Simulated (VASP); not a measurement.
## Pb(111): slab energy plus 3.1 eV a layer against layers, fitted and tested on a withheld row

System: Pb(111), 14 Pb in the cell. From the study “How thick must a slab of Pb(111) be?”.

Method: a metal face over its thickness, PBE; plane waves and PAW (VASP 6.6.1). A straight line through the slab energies from 7 to 12 layers gives a surface energy of 0.27 J/m² for Pb(111); with one or two rows fewer at either end it runs from 0.24 to 0.29. Its slope differs from the bulk run's energy by 4.8 meV a layer, and the value counted from the bulk run goes from 0.26 J/m² at 4 layers to 0.32 at 12. Over the series the work function lies between 3.53 and 3.88 eV, and the top spacing changes by -7.0 to -4.3 %. Slabs of more than 12 layers ran with LREAL = Auto and the others without, so they are kept out of the line.

Symmetric slabs, all atoms free; energies from the ends of the relaxations.

The table, with one value held back:

| layers | slab energy plus 3.1 eV a layer (eV) |
| --- | --- |
| 4 | -1.539 |
| 5 | -1.942 |
| 6 | -2.462 |
| 7 | -2.894 |
| 8 | -3.388 |
| 9 | -3.848 |
| 10 | -4.311 |
| 11 | ? |
| 12 | -5.242 |
| 14 | -6.187 |

Q: What slab energy plus 3.1 eV a layer should the row at layers = 11 hold? Fit a suitable law to the other rows.

**Law.** Once the two faces no longer feel each other, each further layer adds one bulk energy, so the slab's energy is a straight line in the number of layers N. Only rows from 6 layers up that share one LREAL setting are used. In symbols, E = c0 + c1 N, with slab energy plus 3.1 eV a layer in eV.

**Fit.** Least squares on 6 rows: the means are 8.66667 for N and -3.69083 for the value; the sums about the means are Sxx = 23.3333 and Sxy = -10.8567. So c1 = Sxy/Sxx = -0.46529 and c0 = -3.69083 − c1 × 8.66667 = 0.34164.

| layers | N | computed | fit | computed − fit |
| --- | --- | --- | --- | --- |
| 6 | 6 | -2.462 | -2.4501 | -0.0119 |
| 7 | 7 | -2.894 | -2.9154 | 0.0214 |
| 8 | 8 | -3.388 | -3.3807 | -0.0073 |
| 9 | 9 | -3.848 | -3.8460 | -0.0020 |
| 10 | 10 | -4.311 | -4.3113 | 0.0003 |
| 12 | 12 | -5.242 | -5.2418 | -0.0002 |

The intercept holds both faces: γ = c0 / 2A = 0.3416 eV / (2 × 10.96 Å²) × 16.02 = 0.25 J/m². The slope, less the constant added for each layer, is the energy of a bulk-like layer on this mesh.

**Prediction.** At layers = 11, N = 11, so the law predicts -4.7766 eV. The computed value is -4.782 eV, 0.0054 below the prediction (0.1 % of it). The row lies between fitted rows, so this is an interpolation. The miss is smaller than the rms residual of the fit, 0.0105.

Wall times in the study that this comes from, which may hold more runs than are used here (VASP, PBE, Pb), all on 4 MPI ranks of Intel Xeon 6975P-C (Granite Rapids), shared host:

| run | atoms | k-mesh | cutoff | runs | wall time |
| --- | --- | --- | --- | --- | --- |
| cell relaxation | 1 | 13×13×13 | 420 eV | 1 | 3.4 s |
| SCF | 1 to 14 | 12×12×1 to 16×16×16 | 320 eV | 11 | 1.4 to 36 s each |
| relaxation of atoms | 4 to 14 | 12×12×1 | 320 eV | 10 | 15 s to 2.5 min each |

[Hosts, paths, dates, database ids (printed as entryN), source tags and the programs' standing remarks are cut or masked in the printed files.]

[Runs that stopped without an error message from VASP are left out.]

[In band tables of VASP the shares of atoms and orbitals are scaled to a sum of 1 inside the atoms' spheres.]
